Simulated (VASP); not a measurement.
# ScAl5 (P-6m2) in VASP: notebook, part 2 of 2

VASP 6.6.1.

## Step 4: Single point, PBE, collinear spin

This run uses another cell than the first one, of 17.90 Å³/atom.

INCAR reads:

```
SYSTEM = ScAl5
PREC = Accurate
ENCUT = 520
EDIFF = 1E-7
ISMEAR = 0
SIGMA = 0.1
LREAL = .False.
LASPH = .True.
NELM = 150
ALGO = Fast
ISIF = 2
LWAVE = .False.
LCHARG = .False.
ISPIN = 2
MAGMOM = 1 0 0 0 0 0
LORBIT = 11
LMAXMIX = 4
GGA = PE
NBANDS = 26
```

KPOINTS reads:

```
regular mesh
0
Gamma
  6 6 2
  0 0 0
```

POSCAR reads:

```
ScAl5
1.0
    2.9669440791      0.0000000000      0.0000000000
   -1.4834720396      2.5694489441      0.0000000000
    0.0000000000      0.0000000000     14.0915215609
Sc Al
1 5
Direct
    0.6666666667      0.3333333333      0.5000000000
    0.3333333333      0.6666666667      0.6729645468
    0.3333333333      0.6666666667      0.0000000000
    0.3333333333      0.6666666667      0.3270354532
    0.6666666667      0.3333333333      0.8332817075
    0.6666666667      0.3333333333      0.1667182925
```

Potentials or basis: VASP PAW PBE potentials, release 64 (Sc_sv, Al).

Run with:

```bash
$ cat potpaw_PBE.64/Sc_sv/POTCAR potpaw_PBE.64/Al/POTCAR > POTCAR
$ mpirun -np 1 vasp_std > vasp.out
```

OUTCAR:

```text
SYSTEM = ScAl5
   PREC = Accurate
   ENCUT = 520
   EDIFF = 1E-7
   ISMEAR = 0
   LREAL = .False.
   LASPH = .True.
   NELM = 150
   ISIF = 2
   ISPIN = 2
   LORBIT = 11
   GGA = PE

 ion  position               nearest neighbor table
   1  0.667  0.333  0.500-   2 2.98   4 2.98   2 2.98   4 2.98   2 2.98   4 2.98
   2  0.333  0.667  0.673-   5 2.84   5 2.84   5 2.84   1 2.98   1 2.98   1 2.98
   3  0.333  0.667  0.000-   5 2.91   6 2.91   5 2.91   6 2.91   5 2.91   6 2.91
   4  0.333  0.667  0.327-   6 2.84   6 2.84   6 2.84   1 2.98   1 2.98   1 2.98
   5  0.667  0.333  0.833-   2 2.84   2 2.84   2 2.84   3 2.91   3 2.91   3 2.91
   6  0.667  0.333  0.167-   4 2.84   4 2.84   4 2.84   3 2.91   3 2.91   3 2.91

  LATTYP: Found a hexagonal cell.
 ALAT       =     2.9669440791
 C/A-ratio  =     4.7495069625

  Lattice vectors:

 A1 = (   2.9669440791,   0.0000000000,   0.0000000000)
 A2 = (  -1.4834720396,   2.5694489441,   0.0000000000)
 A3 = (   0.0000000000,   0.0000000000,  14.0915215609)

[... 991 lines left out ...]
  -------------------------------------------------------------------------------------
  Total        0.0879098      0.0879098      0.0602609     -0.0000000      0.0000000      0.0000000
  in kB        1.3111153      1.3111153      0.8987507     -0.0000000      0.0000000      0.0000000
  external PRESSURE =       1.1736604 kB  Pullay stress =       0.0000000 kB

 VOLUME and BASIS-vectors are now :
 -----------------------------------------------------------------------------
  energy-cutoff  :      520.00
  volume of cell :      107.43
      direct lattice vectors                 reciprocal lattice vectors
     2.966944079  0.000000000  0.000000000     0.337047134  0.194594254  0.000000000
    -1.483472040  2.569448944  0.000000000     0.000000000  0.389188508  0.000000000
     0.000000000  0.000000000 14.091521561     0.000000000  0.000000000  0.070964657

 POSITION                                       TOTAL-FORCE (eV/Angst)
 -----------------------------------------------------------------------------------
      1.48347      0.85648      7.04576         0.000000      0.000000      0.000000
     -0.00000      1.71297      9.48309         0.000000      0.000000      0.012260
     -0.00000      1.71297      0.00000         0.000000      0.000000      0.000000
     -0.00000      1.71297      4.60843         0.000000      0.000000     -0.012260
      1.48347      0.85648     11.74221        -0.000000     -0.000000      0.002168
      1.48347      0.85648      2.34931        -0.000000     -0.000000     -0.002168
 -----------------------------------------------------------------------------------
    total drift:                               -0.000000      0.000000      0.000000

  FREE ENERGIE OF THE ION-ELECTRON SYSTEM (eV)
  ---------------------------------------------------
  free  energy   TOTEN  =       -25.2789557608 eV

  energy  without entropy=      -25.2655519268  energy(sigma->0) =      -25.27225384

 total charge

# of ion       s       p       d       tot
------------------------------------------
    1        2.276   6.144   1.188   9.609
    2        0.443   0.334   0.000   0.776
    3        0.456   0.291   0.000   0.747
    4        0.443   0.334   0.000   0.776
    5        0.435   0.319   0.000   0.754
    6        0.435   0.319   0.000   0.754
--------------------------------------------------
tot          4.487   7.741   1.188  13.417

 magnetization (x)

# of ion       s       p       d       tot
------------------------------------------
    1        0.000   0.000   0.000   0.000
    2       -0.000   0.000   0.000   0.000
    3       -0.000  -0.000   0.000  -0.000
    4       -0.000   0.000   0.000   0.000
    5       -0.000  -0.000   0.000  -0.000
    6       -0.000  -0.000   0.000  -0.000
--------------------------------------------------
tot         -0.000  -0.000   0.000  -0.000
```

OSZICAR:

```text
N       E                     dE             d eps       ncg     rms          rms(c)
DAV:   1     0.157323730613E+03    0.15732E+03   -0.10631E+04  1512   0.851E+02
DAV:   2    -0.181122003888E+02   -0.17544E+03   -0.16875E+03  1456   0.247E+02
DAV:   3    -0.256226849458E+02   -0.75105E+01   -0.69920E+01  2086   0.522E+01
DAV:   4    -0.259015429801E+02   -0.27886E+00   -0.27724E+00  2128   0.976E+00
[... 11 lines left out ...]
RMM:  16    -0.252789549104E+02   -0.49623E-05   -0.12963E-05  2197   0.228E-02    0.705E-03
RMM:  17    -0.252789552864E+02   -0.37602E-06   -0.24199E-06  2084   0.109E-02    0.357E-03
RMM:  18    -0.252789555451E+02   -0.25868E-06   -0.59774E-07  1848   0.705E-03    0.238E-03
RMM:  19    -0.252789557172E+02   -0.17211E-06   -0.18784E-07  1574   0.402E-03    0.131E-03
RMM:  20    -0.252789557608E+02   -0.43657E-07   -0.61508E-08  1390   0.249E-03
   1 F= -.25278956E+02 E0= -.25272254E+02  d E =-.134038E-01  mag=    -0.0002
```

stdout:

```text
POSCAR found type information on POSCAR ScAl
 POSCAR found :  2 types and       6 ions
 scaLAPACK will be used
 LDA part: xc-table for (Slater+PW92), standard interpolation
 POSCAR, INCAR and KPOINTS ok, starting setup
 FFT: planning ... GRIDC
 FFT: planning ... GRID_SOFT
 FFT: planning ... GRID
 WAVECAR not read
 entering main loop
```

Run time: 98 s. Hardware: 1 thread of AMD EPYC 9R45 (Zen 5), shared host; peak memory 0.27 GiB.

Results:

```
Free energy                                           : -25.2790 eV
Pressure                                              : 0.1 GPa
Largest force                                         : 0.012 eV/Å
Band gap on the k mesh                                : zero (filled and empty bands overlap)
Net moment                                            : 0.00 μB per cell
Valence electrons inside the program's atomic spheres : Sc 9.61; Al 0.78, 0.75 (equal values listed once)
```

Forces in eV/Å, atoms in the order of the input:
```
Sc   0.000  0.000  0.000
Al   0.000  0.000  0.012
Al   0.000  0.000  0.000
Al   0.000  0.000 -0.012
Al   0.000  0.000  0.002
Al   0.000  0.000 -0.002
```

Levels at points of the mesh, in eV from the Fermi level:
Spin up:
| k point | band 11 | band 12 | band 13 | band 14 | band 15 | band 16 |
| --- | --- | --- | --- | --- | --- | --- |
| (0.00, 0.00, 0.00) | -2.73 | -0.11 | 1.99 | 2.07 | 2.07 | 3.73 |
| (0.50, 0.00, 0.00) | -2.66 | -1.77 | -1.59 | -0.64 | 0.10 | 0.16 |
| (0.00, 0.00, 0.50) | -1.47 | -0.82 | 1.89 | 2.07 | 2.07 | 3.73 |
| (0.50, 0.00, 0.50) | -2.49 | -2.00 | -1.42 | -0.89 | 0.13 | 0.82 |
Spin down:
```
           k point  band 9  band 10  band 11  band 12  band 13  band 14  band 15  band 16  band 17  band 18
(0.00, 0.00, 0.00)   -6.13    -3.40    -2.73    -0.11     1.99     2.07     2.07     3.73     3.73     4.26
(0.50, 0.00, 0.00)   -3.81    -3.19    -2.66    -1.77    -1.59    -0.64     0.10     0.16     1.90     2.77
(0.00, 0.00, 0.50)   -5.37    -4.52    -1.47    -0.82     1.89     2.07     2.07     3.73     3.73     4.92
(0.50, 0.00, 0.50)   -3.56    -3.47    -2.49    -2.00    -1.42    -0.89     0.13     0.82     1.39     2.24
```

Caveat: the k points lie up to 0.41 Å⁻¹ apart, too coarse for converged energies and pressures of a metal.

## Step 5: Relaxation of cell and atoms, PBE

This run uses another cell than the first one, of 17.90 Å³/atom.

INCAR reads:

```
SYSTEM = ScAl5
PREC = Accurate ; ENCUT = 600
EDIFF = 1E-7 ; ISMEAR = 0
SIGMA = 0.1 ; LREAL = .FALSE.
LASPH = .TRUE. ; NELM = 80
ALGO = Fast ; ISIF = 3
LWAVE = .FALSE. ; LCHARG = .FALSE.
GGA = PE ; IBRION = 2
NSW = 100 ; EDIFFG = -0.01
```

KPOINTS reads:

```
regular mesh
0
G
  12 12 4
  0 0 0
```

POSCAR is that of step 4.

Run with:

```bash
$ cat potpaw_PBE.64/Sc_sv/POTCAR potpaw_PBE.64/Al/POTCAR > POTCAR
$ mpirun -np 1 vasp_std > vasp.out
```

Wall time 18 min (1 thread of AMD EPYC 9R45 (Zen 5), shared host); peak memory 0.32 GiB.

It converged, with:

- Free energy: -25.2205 eV
- Relaxed volume: 18.04 Å³/atom
- Relaxed cell: a = 3.027 Å, b = 3.027 Å, c = 13.644 Å, α = 90.00°, β = 90.00°, γ = 120.00°
- Space group after relaxing (to 0.1 Å): P-6m2 (No. 187)
- Energy gained by relaxing: 4.3 meV/atom
- Ionic steps: 11
- Pressure after relaxing: 0.0 GPa

Forces in eV/Å, atoms in the order of the input:
```
Sc   0.000  0.000  0.000
Al   0.000  0.000 -0.001
Al   0.000  0.000  0.000
Al   0.000  0.000  0.001
Al   0.000  0.000  0.002
Al   0.000  0.000 -0.002
```

The path:
```tsv
step	energy change (eV)	largest force (eV/Å)	pressure (GPa)	volume (Å³)
1	0.0000	0.0511	-0.01	107.43
2	-0.0109	0.0492	0.12	107.40
3	-0.0174	0.0646	0.29	107.37
4	-0.0181	0.1171	0.74	107.25
5	-0.0199	0.0928	0.50	107.32
6	-0.0225	0.0670	-0.29	108.58
7	-0.0225	0.0697	-0.20	108.44
8	-0.0240	0.0473	-0.14	108.37
9	-0.0255	0.0360	0.00	108.22
10	-0.0255	0.0348	0.01	108.21
11	-0.0257	0.0022	-0.02	108.23
```

Final structure:
```
Sc Al
1.0
     3.02650    0.00000    0.00000
    -1.51325    2.62103    0.00000
     0.00000    0.00000   13.64425
Sc Al
1 5
Direct
  0.66667 0.33333 0.50000
  0.33333 0.66667 0.67527
  0.33333 0.66667 0.00000
  0.33333 0.66667 0.32473
  0.66667 0.33333 0.83585
  0.66667 0.33333 0.16415
```

Levels at points of the mesh, in eV from the Fermi level:
```tsv
k point	band 10	band 11	band 12	band 13	band 14	band 15	band 16	band 17
(0.00, 0.00, 0.00)	-3.05	-2.34	0.38	1.99	1.99	2.77	3.51	3.51
(0.50, 0.00, 0.00)	-3.27	-2.67	-1.76	-1.58	-0.54	0.24	0.25	2.04
(0.00, 0.00, 0.50)	-4.33	-1.17	-0.16	1.99	1.99	2.53	3.51	3.51
(0.50, 0.00, 0.50)	-3.50	-2.57	-1.99	-1.33	-0.84	0.36	0.85	1.44
```

Caveat: the highest band isn't always empty, so the run may have too few bands.

## Step 6: Overview

```csv
task,spin,cell,k mesh,cutoff (eV),gap on the mesh (eV),pressure (GPa),relaxed volume (Å³/atom),largest force (eV/Å)
relaxation of cell and atoms,off,"relaxed from a = 2.819, b = 2.819, c = 14.031 Å, angles 90.0, 90.0, 120.0°, 6 atoms, atomic positions A",6 × 6 × 2,600,-,0.0,17.93,0.02
single point,off,"a = 3.025, b = 3.025, c = 13.647 Å, angles 90.0, 90.0, 120.0°, 6 atoms, atomic positions B",12 × 12 × 4,520,none,0.0,-,0.01
single point,collinear,"a = 2.967, b = 2.967, c = 14.092 Å, angles 90.0, 90.0, 120.0°, 6 atoms, atomic positions C",6 × 6 × 2,520,none,0.1,-,0.01
relaxation of cell and atoms,off,"relaxed from a = 2.967, b = 2.967, c = 14.092 Å, angles 90.0, 90.0, 120.0°, 6 atoms, atomic positions C",12 × 12 × 4,600,-,0.0,18.04,-
```

Alike in all rows: level PBE; potentials or basis VASP PAW PBE potentials, release 64 (Sc_sv, Al); smearing gaussian 0.1 eV.

Caveats: some runs use coarse meshes; the highest band isn't always empty, so the run may have too few bands (at least some runs).

Absolute energies hang on the potentials; compare differences alone.

A second look at the settings:

There is a warning in the output of one of the VASP runs behind these results (ScAl5, PBE, 6×6×2 mesh; its input isn't in this part, but step 6 uses its results):

```
Your highest band is occupied at some k-points! Unless you are
performing a calculation for an insulator or semiconductor, without
unoccupied bands, you have included TOO FEW BANDS!! Please increase
the parameter NBANDS in file INCAR to ensure that the highest band
is unoccupied at all k-points. It is always recommended to include
a few unoccupied bands to accelerate the convergence of
molecular-dynamics runs (even for insulators or semiconductors),
since the presence of unoccupied bands improves wavefunction
prediction and helps to suppress 'band-crossings'.
```

With 17 bands the highest one wasn't always empty. A run without an empty band can't tell whether further states should be occupied, and if they should, its results are off.

The run was repeated with this line in the INCAR, all else as before:

```
NBANDS = 24
```

The warning no longer appears.

|  | first run | second run |
| --- | --- | --- |
| relaxed volume per atom (Å³) | 17.93 | 17.93 |

Here the values hardly move, which could only be known by checking.

Both runs used VASP 6.6.1, the later one in a build with local bug fixes. The second took 264 s on one core of an Intel Xeon Platinum 8259CL, on a shared host.
